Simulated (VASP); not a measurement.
# Quasiparticle energies of TePb in VASP, part 2 of 3

Aim: the quasiparticle gap of TePb, and what it costs to get it. The cell is of the rock-salt type, one of the forms listed for this formula, which need not be the common one. The start is a cell from a database of measured crystal structures.

VASP 6.6.1, plane waves and PAW; the level of theory is named at each step.

So far, gap on the k-mesh (eV): step 3 (empty bands, PAW datasets [Pb_d_GW, Te_GW], pseudo set GW …) 0.732.

**4. G0W0, pseudo set GW light**

This step: G0W0 on PBE; plane waves and PAW (Pb_d_GW, Te_GW) (VASP 6.6.1).

G0W0 keeps orbitals and screening fixed and shifts each of the lowest NBANDSGW levels once.

Input file INCAR:

```
SYSTEM = TePb
PREC = Accurate
ENCUT = 300
ISMEAR = 0
SIGMA = 0.01
LREAL = .FALSE.
GGA = PE
NBANDS = 440
ALGO = EVGW0
NELMGW = 1
ENCUTGW = 200
NOMEGA = 48
PRECFOCK = Fast
NBANDSGW = 24
LWAVE = .FALSE.
LCHARG = .FALSE.
```

Input file POSCAR:

```
TePb
1.0
    0.0000000000      3.2310000000      3.2310000000
    3.2310000000      0.0000000000      3.2310000000
    3.2310000000      3.2310000000      0.0000000000
Pb Te
1 1
Direct
    0.0000000000      0.0000000000      0.0000000000
    0.5000000000      0.5000000000      0.5000000000
```

Input file KPOINTS:

```
Automatic mesh
0
Gamma
6 6 6
0 0 0
```

Potentials, in the order of the species: Pb_d_GW and Te_GW (PBE family, release 64).

Command:

```bash
$ mpirun -np 8 vasp_std
```

The log of the run:

```text
[banner, memory and clock lines left out]
running    8 mpi-ranks, on    1 nodes
 distrk:  each k-point on    8 cores,    1 groups
 distr:  one band on    1 cores,    8 groups

 POSCAR found type information on POSCAR PbTe
 POSCAR found :  2 types and       2 ions
 [... a notice as in an earlier step ...]

|                                                                             |
|           W    W    AA    RRRRR   N    N  II  N    N   GGGG   !!!           |
|           W    W   A  A   R    R  NN   N  II  NN   N  G    G  !!!           |
|           W    W  A    A  R    R  N N  N  II  N N  N  G       !!!           |
|           W WW W  AAAAAA  RRRRR   N  N N  II  N  N N  G  GGG   !            |
|           WW  WW  A    A  R   R   N   NN  II  N   NN  G    G                |
|           W    W  A    A  R    R  N    N  II  N    N   GGGG   !!!           |
|                                                                             |
|     The default for ENCUTGWSOFT is different in this version of VASP.       |
|     please manually set ENCUTGWSOFT =200 in the INCAR file.                 |
|                                                                             |

 LDA part: xc-table for (Slater+PW92), standard interpolation
 found WAVECAR, reading the header
 POSCAR, INCAR and KPOINTS ok, starting setup
 FFT: planning ... GRIDC
 FFT: planning ... GRID_SOFT
 FFT: planning ... GRID
 reading WAVECAR
 the WAVECAR file was read successfully
 initial charge from wavefunction
 available memory per node:     34.29 GB, setting MAXMEM to     35109

 The Fermi energy was updated, please check that it is located mid-gap
 values below the HOMO (VB) or above the LUMO (CB) will cause erroneous energies
 E-fermi :   4.4043

 calculate exact exchange contribution
 the WAVEDER file was read successfully
|                                                                             |
|           W    W    AA    RRRRR   N    N  II  N    N   GGGG   !!!           |
|           W    W   A  A   R    R  NN   N  II  NN   N  G    G  !!!           |
|           W    W  A    A  R    R  N N  N  II  N N  N  G       !!!           |
|           W WW W  AAAAAA  RRRRR   N  N N  II  N  N N  G  GGG   !            |
|           WW  WW  A    A  R   R   N   NN  II  N   NN  G    G                |
|           W    W  A    A  R    R  N    N  II  N    N   GGGG   !!!           |
|                                                                             |
|     Automatic setting of frequency mesh for GW failed. Frequency mesh       |
|     properly not suitable for determining QP energies. Consider             |
|     increasing number of kpoints.                                           |
|                                                                             |

energies w=
    0.000    0.000    2.025    0.000    4.042    0.000    6.043    0.000
    8.023    0.000    9.975    0.000   11.897    0.000   13.785    0.000
   15.639    0.000   17.460    0.000   19.248    0.000   21.007    0.000
   22.741    0.000   24.453    0.000   26.149    0.000   27.833    0.000
   29.512    0.000   31.193    0.000   32.881    0.000   34.584    0.000
   36.310    0.000   38.068    0.000   39.867    0.000   41.718    0.000
   43.632    0.000   45.623    0.000   47.706    0.000   49.898    0.000
   52.220    0.000   54.697    0.000   57.358    0.000   60.238    0.000
   63.380    0.000   66.839    0.000   70.680    0.000   74.990    0.000
   79.879    0.000   85.492    0.000   92.026    0.000   99.747    0.000
  109.035    0.000  120.439    0.000  134.790    0.000  153.409    0.000
  178.520    0.000  214.193    0.000  268.741    0.000  362.233    0.000
 responsefunction array rank=     448
 LDA part: xc-table for (Slater+PW92), standard interpolation

 min. memory requirement per mpi rank    618.2 MB, per node   4945.2 MB

 allocating   6 responsefunctions rank=   448
 shmem allocating  48 responsefunctions rank=   448
 response function shared by NCSHMEM nodes    1
 Doing            6  frequencies on each core in blocks of           48
NQ=   1    0.0000    0.0000    0.0000,
|.........|.........|.........|.........|.........|.........|.........|.........
 performed       2376000 updates of chi_q(r,r)
[... 19 lines left out ...]
 performed      24203000 updates of chi_q(r,r)
 total number of BLAS operations      36199.12 Gflops
NQ=   7    0.5000    0.1667    0.0000,
|.........|.........|.........|.........|.........|.........|.........|.........
 performed      30296000 updates of chi_q(r,r)
 total number of BLAS operations      45296.88 Gflops
NQ=   8   -0.3333    0.1667    0.0000,
|.........|.........|.........|.........|.........|.........|.........|.........
 performed      36389000 updates of chi_q(r,r)
 total number of BLAS operations      54352.58 Gflops
NQ=   9   -0.1667    0.1667    0.0000,
|.........|.........|.........|.........|.........|.........|.........|.........
 performed      41384000 updates of chi_q(r,r)
 total number of BLAS operations      62124.68 Gflops
NQ=  10    0.3333    0.3333    0.0000,
|.........|.........|.........|.........|.........|.........|.........|.........
 performed      45217000 updates of chi_q(r,r)
 total number of BLAS operations      68170.93 Gflops
NQ=  11    0.5000    0.3333    0.0000,
|.........|.........|.........|.........|.........|.........|.........|.........
 performed      51310000 updates of chi_q(r,r)
 total number of BLAS operations      77395.49 Gflops
NQ=  12   -0.3333    0.3333    0.0000,
|.........|.........|.........|.........|.........|.........|.........|.........
 performed      56305000 updates of chi_q(r,r)
 total number of BLAS operations      84819.11 Gflops
NQ=  13    0.5000    0.5000    0.0000,
|.........|.........|.........|.........|.........|.........|.........|.........
 performed      59315000 updates of chi_q(r,r)
 total number of BLAS operations      89566.35 Gflops
NQ=  14    0.5000    0.3333    0.1667,
|.........|.........|.........|.........|.........|.........|.........|.........
 performed      65450000 updates of chi_q(r,r)
 total number of BLAS operations      98684.82 Gflops
NQ=  15   -0.3333    0.3333    0.1667,
|.........|.........|.........|.........|.........|.........|.........|.........
 performed      71036000 updates of chi_q(r,r)
 total number of BLAS operations     106872.07 Gflops
NQ=  16   -0.3333    0.5000    0.1667,
|.........|.........|.........|.........|.........|.........|.........|.........
 performed      76031000 updates of chi_q(r,r)
 total number of BLAS operations     114261.28 Gflops
 resolving degeneracies of screened two electron integrals

 calculate QP shifts <psi_nk| G(iteration)W_0 |psi_nk>: iteration 1
 entering main loop
```

Run time: 11 min. Hardware: 8 MPI ranks of Intel Xeon 6975P-C (Granite Rapids), shared host; peak memory 5 GiB; 73 min of CPU time.

Parts of OUTCAR (step 4):

```text
The static configuration has the point symmetry O_h .

 Found     16 irreducible k-points:

   k-points           NKPTS =     16   k-points in BZ     NKDIM =    216   number of bands    NBANDS=    440

   NELECT =      22.0000    total number of electrons

 E-fermi :   4.4043

 QP shifts <psi_nk| G(iteration)W_0 |psi_nk>: iteration 1
 for sc-GW calculations column KS-energies equals QP-energies in previous step
 and V_xc(KS)=  KS-energies - (<T + V_ion + V_H > + <T+V_H+V_ion>^1  + <V_x>^1)
 k-point   1 :       0.0000    0.0000    0.0000
  band No.  KS-energies  QP-energies   sigma(KS)   V_xc(KS)     V^pw_x(r,r')   Z            occupation Imag(sigma)
    ...
      8      -1.5648      -3.2397     -14.1064     -12.0568     -15.2622       0.8172       2.0000       0.8121
      9       2.6902       1.6632     -11.6660     -10.3990     -12.5576       0.8106       2.0000       0.5585
     10       2.6902       1.6632     -11.6660     -10.3990     -12.5576       0.8106       2.0000       0.5585
     11       2.6902       1.6632     -11.6660     -10.3990     -12.5576       0.8106       2.0000       0.5585
     12       8.1118       8.1552      -9.7385      -9.7909      -5.7921       0.8296       0.0000      -0.8116
     13       8.1118       8.1552      -9.7385      -9.7909      -5.7921       0.8296       0.0000      -0.8116
     14       8.1118       8.1552      -9.7385      -9.7909      -5.7921       0.8296       0.0000      -0.8116
     15       9.8617       9.9407      -7.7419      -7.8367      -3.8967       0.8336       0.0000      -0.7450
    ...

 k-point   2 :       0.1667    0.0000    0.0000
  band No.  KS-energies  QP-energies   sigma(KS)   V_xc(KS)     V^pw_x(r,r')   Z            occupation Imag(sigma)
    ...
      8      -2.2938      -4.0427     -13.8386     -11.6913     -15.4575       0.8145       2.0000       0.9640
      9       2.7625       1.7365     -11.6270     -10.3619     -12.4547       0.8110       2.0000       0.5353
     10       2.7625       1.7365     -11.6270     -10.3619     -12.4547       0.8110       2.0000       0.5353
     11       3.0809       2.0632     -11.7581     -10.5077     -12.2288       0.8139       2.0000       0.4561
     12       6.9348       6.9199      -9.3237      -9.3057      -5.8112       0.8277       0.0000      -0.6377
     13       7.1776       7.1026      -9.6407      -9.5501      -6.1217       0.8269       0.0000      -0.6620
     14       7.1776       7.1026      -9.6407      -9.5501      -6.1217       0.8269       0.0000      -0.6620
     15       9.7110       9.8281      -7.3886      -7.5287      -3.4682       0.8357       0.0000      -0.7744
    ...

 k-point   3 :       0.3333    0.0000    0.0000
  band No.  KS-energies  QP-energies   sigma(KS)   V_xc(KS)     V^pw_x(r,r')   Z            occupation Imag(sigma)
    ...
      8      -3.6916      -5.6589     -13.5644     -11.1584     -15.8324       0.8177       2.0000       1.2139
      9       2.9778       1.9592     -11.5842     -10.3280     -12.2810       0.8109       2.0000       0.4876
     10       2.9778       1.9592     -11.5842     -10.3280     -12.2810       0.8109       2.0000       0.4876
     11       3.6582       2.6701     -11.6241     -10.4160     -11.5363       0.8179       2.0000       0.3179
     12       5.4972       5.3718      -9.2560      -9.1046      -6.2855       0.8279       0.0000      -0.4646
     13       5.8873       5.6741      -9.6159      -9.3583      -6.6087       0.8276       0.0000      -0.5027
     14       5.8873       5.6741      -9.6159      -9.3583      -6.6087       0.8276       0.0000      -0.5027
     15      10.6572      10.8702      -7.5095      -7.7639      -3.3756       0.8368       0.0000      -0.8635
    ...

[... 7 parts as in an earlier step ...]

[... 5 further parts left out ...]
```

This step gave:

```yaml
quasiparticle_gap_on_the_mesh: 1.699 eV
smallest_direct_quasiparticle_gap_on_the_mesh: 1.699 eV
gap_of_the_starting_orbitals_on_the_mesh: 0.7323 eV
```

GW takes the gap from 0.732 to 1.699 eV. Spin-orbit coupling is left out. The value holds for 440 bands, ENCUTGW = 200 eV and this mesh, and isn't shown to be converged in them. VASP warns that the automatic setting of its frequency mesh failed and advises more k points, so the value is in doubt.

**5. Another starting point**

This step: PBE; plane waves and PAW (Pb_sv_GW, Te_sv_GW) (VASP 6.6.1).

To see what the semicore shells do, the chain is made again with data sets that hold them. A small SIGMA keeps every occupation at zero or full.

Input file INCAR:

```
SYSTEM = TePb
PREC = Accurate
ENCUT = 400
EDIFF = 1E-08
NELM = 100
ISMEAR = 0
SIGMA = 0.01
LREAL = .FALSE.
ALGO = Normal
GGA = PE
NBANDS = 29
LORBIT = 11
LWAVE = .TRUE.
LCHARG = .FALSE.
KPAR = 8
```

POSCAR is that of step 4.

KPOINTS is that of step 4.

PAW data sets: Pb_sv_GW and Te_sv_GW (PBE family, release 64).

Command:

```bash
$ mpirun -np 8 vasp_std
```

The log of the run:

```text
[banner, memory and clock lines left out]
running    8 mpi-ranks, on    1 nodes
 distrk:  each k-point on    1 cores,    8 groups
 distr:  one band on    1 cores,    1 groups

 POSCAR found type information on POSCAR PbTe
 POSCAR found :  2 types and       2 ions
 [... a notice as in an earlier step ...]

 LDA part: xc-table for (Slater+PW92), standard interpolation
 POSCAR, INCAR and KPOINTS ok, starting setup
 FFT: planning ... GRIDC
 FFT: planning ... GRID_SOFT
 FFT: planning ... GRID
 WAVECAR not read
 entering main loop
       N       E                     dE             d eps       ncg     rms          rms(c)
DAV:   1     0.754937853688E+03    0.75494E+03   -0.32083E+04  1384   0.285E+03
DAV:   2     0.836356154510E+02   -0.67130E+03   -0.65308E+03  1089   0.101E+03
DAV:   3    -0.947069967320E+00   -0.84583E+02   -0.83424E+02  1261   0.359E+02
DAV:   4    -0.730195695382E+01   -0.63549E+01   -0.63451E+01  1455   0.100E+02
DAV:   5    -0.764540228620E+01   -0.34345E+00   -0.34342E+00  1391   0.215E+01    0.309E+00
DAV:   6    -0.755115765000E+01    0.94245E-01   -0.46257E-01  1702   0.842E+00    0.190E+00
DAV:   7    -0.754358772105E+01    0.75699E-02   -0.62343E-02  1382   0.211E+00    0.868E-01
DAV:   8    -0.754538283585E+01   -0.17951E-02   -0.65094E-03  1464   0.171E+00    0.159E-01
DAV:   9    -0.754559402046E+01   -0.21118E-03   -0.51995E-04  1329   0.485E-01    0.346E-02
DAV:  10    -0.754563244036E+01   -0.38420E-04   -0.68058E-05  1572   0.105E-01    0.108E-02
DAV:  11    -0.754563870581E+01   -0.62655E-05   -0.16971E-05  1265   0.458E-02    0.748E-03
DAV:  12    -0.754563865983E+01    0.45988E-07   -0.17197E-06  1537   0.155E-02    0.269E-03
DAV:  13    -0.754563888183E+01   -0.22201E-06   -0.34347E-07   892   0.418E-03    0.444E-04
DAV:  14    -0.754563895545E+01   -0.73618E-07   -0.34513E-08   988   0.249E-03    0.490E-04
DAV:  15    -0.754563896370E+01   -0.82455E-08   -0.37979E-09   689   0.129E-03
   1 F= -.75456390E+01 E0= -.75456390E+01  d E =0.000000E+00
 writing wavefunctions
```

Wall time 3.8 s (8 MPI ranks); peak memory 1.5 GiB.

OUTCAR, selected parts (step 5):

```text
   k-points           NKPTS =     16   k-points in BZ     NKDIM =     16   number of bands    NBANDS=     29

   ENCUT  =  400.0 eV  29.40 Ry    5.42 a.u.   7.45  7.45  7.45*2*pi/ulx,y,z

   NELECT =      46.0000    total number of electrons

 E-fermi :   5.4543

 k-point     1 :       0.0000    0.0000    0.0000
  band No.  band energies     occupation
    ...
     19      -6.9260      2.00000
     20      -0.5079      2.00000
     21       3.7573      2.00000
     22       3.7573      2.00000
     23       3.7574      2.00000
     24       9.1889      0.00000
     25       9.1889      0.00000
     26       9.1889      0.00000
     27      10.9296      0.00000
     28      10.9296      0.00000
    ...

  Total        0.5047796      0.5047796      0.5047796      0.0000000      0.0000000     -0.0000000
  in kB       11.9886844     11.9886844     11.9886844      0.0000000      0.0000000     -0.0000000
  external PRESSURE =      11.9886844 kB  Pullay stress =       0.0000000 kB

 POSITION                                       TOTAL-FORCE (eV/Angst)
 -----------------------------------------------------------------------------------
      0.00000      0.00000      0.00000         0.000000      0.000000      0.000000
      3.23100      3.23100      3.23100        -0.000000     -0.000000     -0.000000
 -----------------------------------------------------------------------------------
    total drift:                                0.000000      0.000000      0.000000

  FREE ENERGIE OF THE ION-ELECTRON SYSTEM (eV)
  ---------------------------------------------------
  free  energy   TOTEN  =        -7.5456389637 eV

  energy  without entropy=       -7.5456389637  energy(sigma->0) =       -7.54563896

[... 3 parts as in an earlier step ...]

[... 12 further parts left out ...]
```

This step gave:

| Quantity | Value |
| --- | --- |
| free energy (TOTEN) | -7.546 eV |
| Fermi energy | 5.454 eV |
| pressure | 1.199 GPa |
| gap on the k-mesh | 0.7327 eV |
| least direct gap on the k-mesh | 0.7327 eV |

The run ends at a pressure of 1.20 GPa.

**6. Empty bands, pseudo set GW sv**

The empty bands are made again, for the run that follows.

Input file INCAR:

```
SYSTEM = TePb
PREC = Accurate
ENCUT = 400
ISMEAR = 0
SIGMA = 0.01
LREAL = .FALSE.
GGA = PE
NBANDS = 440
ALGO = Exact
NELM = 1
LWAVE = .TRUE.
LCHARG = .FALSE.
LOPTICS = .TRUE.
NEDOS = 1000
CSHIFT = 0.1
```

POSCAR is that of step 5.

KPOINTS is that of step 5.

Command:

```bash
$ mpirun -np 8 vasp_std
```

The log of the run:

```text
[banner, memory and clock lines left out]
running    8 mpi-ranks, on    1 nodes
[...]
[... a notice as in an earlier step ...]

 LDA part: xc-table for (Slater+PW92), standard interpolation
 found WAVECAR, reading the header
  number of bands has changed, file:    29 present:   440
  trying to continue reading WAVECAR, but it might fail
 POSCAR, INCAR and KPOINTS ok, starting setup
[...]
reading WAVECAR
 random initialization beyond band           29
 the WAVECAR file was read successfully
 initial charge from wavefunction
 entering main loop
       N       E                     dE             d eps       ncg     rms          rms(c)
DIA:   1    -0.754563896524E+01   -0.75456E+01    0.00000E+00     0   0.000E+00
   1 F= -.75456390E+01 E0= -.75456390E+01  d E =-.261188E-48
 writing wavefunctions
 optical routines
 imaginary and real dielectric function
 recalculating local potential from charge density
 direction            1
 direction            2
 direction            3
```

Run time: 10 s. Hardware: 8 MPI ranks; peak memory 1.8 GiB.

From OUTCAR (step 6):

```text
  Total        0.5041134      0.5041134      0.5041134      0.0000000      0.0000000     -0.0000000
  in kB       11.9728612     11.9728612     11.9728612      0.0000000      0.0000000     -0.0000000
  external PRESSURE =      11.9728612 kB  Pullay stress =       0.0000000 kB

 POSITION                                       TOTAL-FORCE (eV/Angst)
 -----------------------------------------------------------------------------------
      0.00000      0.00000      0.00000        -0.000000      0.000000      0.000000
      3.23100      3.23100      3.23100         0.000000     -0.000000     -0.000000
 -----------------------------------------------------------------------------------
    total drift:                                0.000000      0.000000      0.000000

  FREE ENERGIE OF THE ION-ELECTRON SYSTEM (eV)
  ---------------------------------------------------
  free  energy   TOTEN  =        -7.5456389652 eV

  energy  without entropy=       -7.5456389652  energy(sigma->0) =       -7.54563897

[... 2 parts as in an earlier step ...]

[... 1 further part left out ...]
[key lines of the parts left out:]
E-fermi :   5.2056
```

**Correction: the frequency grid was too coarse**

The log of the run of step 4 holds a warning that should have been acted on:

```text
|     Automatic setting of frequency mesh for GW failed. Frequency mesh       |
|     properly not suitable for determining QP energies. Consider             |
|     increasing number of kpoints.                                           |
```

The input set NOMEGA = 48 and nothing else about the grid, which reaches 362 eV with a spacing of 1.92 eV near 10 eV. Its first step, 2.02 eV, is too large beside a starting gap of 0.73 eV. The warning suggests more k points, but the grid itself can be refined on the same mesh. Unless CSHIFT is set, fewer frequencies also mean a wider broadening of the response, and a wide broadening shifts the quasiparticle levels.

The rerun takes more frequencies, sets the end of the grid's dense part (OMEGAMAX), and fixes CSHIFT so that grid and broadening can be tested one at a time. After a fresh ground state and empty bands, the GW step runs with these changes:

```diff
-NOMEGA = 48
+NOMEGA = 384
+MAXMEM = 1400
+OMEGAMAX = 30
+CSHIFT = 0.2
```

MAXMEM only caps each rank's memory. Started by `mpirun -np 11 vasp_std`, it gives these band edges in OUTCAR:

```text
 k-point   4 :       0.5000    0.0000    0.0000
  band No.  KS-energies  QP-energies   sigma(KS)   V_xc(KS)     V^pw_x(r,r')   Z            occupation Imag(sigma)
    ...
     11       4.0381       3.2368     -11.6674     -10.6108     -11.7472       0.7584       2.0000       0.0269
     12       4.7704       4.3354      -9.3204      -8.7577      -5.9907       0.7730       0.0000      -0.0463
```

One finer run alone wouldn't show convergence, so it is part of a series:

| run | NOMEGA | OMEGAMAX (eV) | CSHIFT (eV) | spacing near 10 eV (eV) | grid warning | gap (eV) | wall time |
| --- | --- | --- | --- | --- | --- | --- | --- |
| first run | 48 | default | default | 1.92 | yes | 1.699 | 11 min |
| the same again | 48 | default | default | 1.92 | yes | 1.699 | 18 min |
| test | 192 | 30 | 0.4 | 0.27 | no | 1.122 | 20 min |
| test | 192 | 30 | 0.2 | 0.27 | no | 1.104 | 19 min |
| rerun | 384 | 30 | 0.2 | 0.15 | no | 1.099 | 23 min |

Doubling the grid from 192 to 384 points moves the gap by 6 meV, and the warning is gone. Halving the broadening from 0.4 to 0.2 eV moves it by 18 meV. The rerun is thus converged in the frequency integration to about 0.02 eV. Differences are taken before rounding. The first run was on 8 MPI ranks of Intel Xeon 6975P-C (Granite Rapids), shared host. The new runs used another build of VASP 6.6.1, on 11 MPI ranks of AMD EPYC (Zen 4) in a virtual machine, shared host.

The quasiparticle gap on this mesh is 1.10 eV, not 1.70 eV: the first grid put it 0.60 eV (55 %) too high. The GW correction to the starting gap is +0.37 eV in place of +0.97 eV. Anything else that rests on VASP's first quasiparticle levels still carries the first grid's error. Convergence in the bands, the response cutoff and the k mesh is a separate matter, which this test doesn't settle.

(Continued in part 3 of 3.)

[Lines on the potential files, build, host, timing and source positions are cut from VASP's logs without a mark.]

[Logs are printed without paths, hosts, clocks, repeated set-up lines and the standing remarks that a program may print on its own settings, such as how far it seeks lower states.]

[Hosts, paths, dates, database ids (printed as entryN), source tags and the programs' standing remarks are cut or masked in the printed files.]

[Pressures printed for these runs are not shown converged in the cutoff: they can be off by several GPa and have the wrong sign.]

[In band tables of VASP the shares of atoms and orbitals are scaled to a sum of 1 inside the atoms' spheres.]
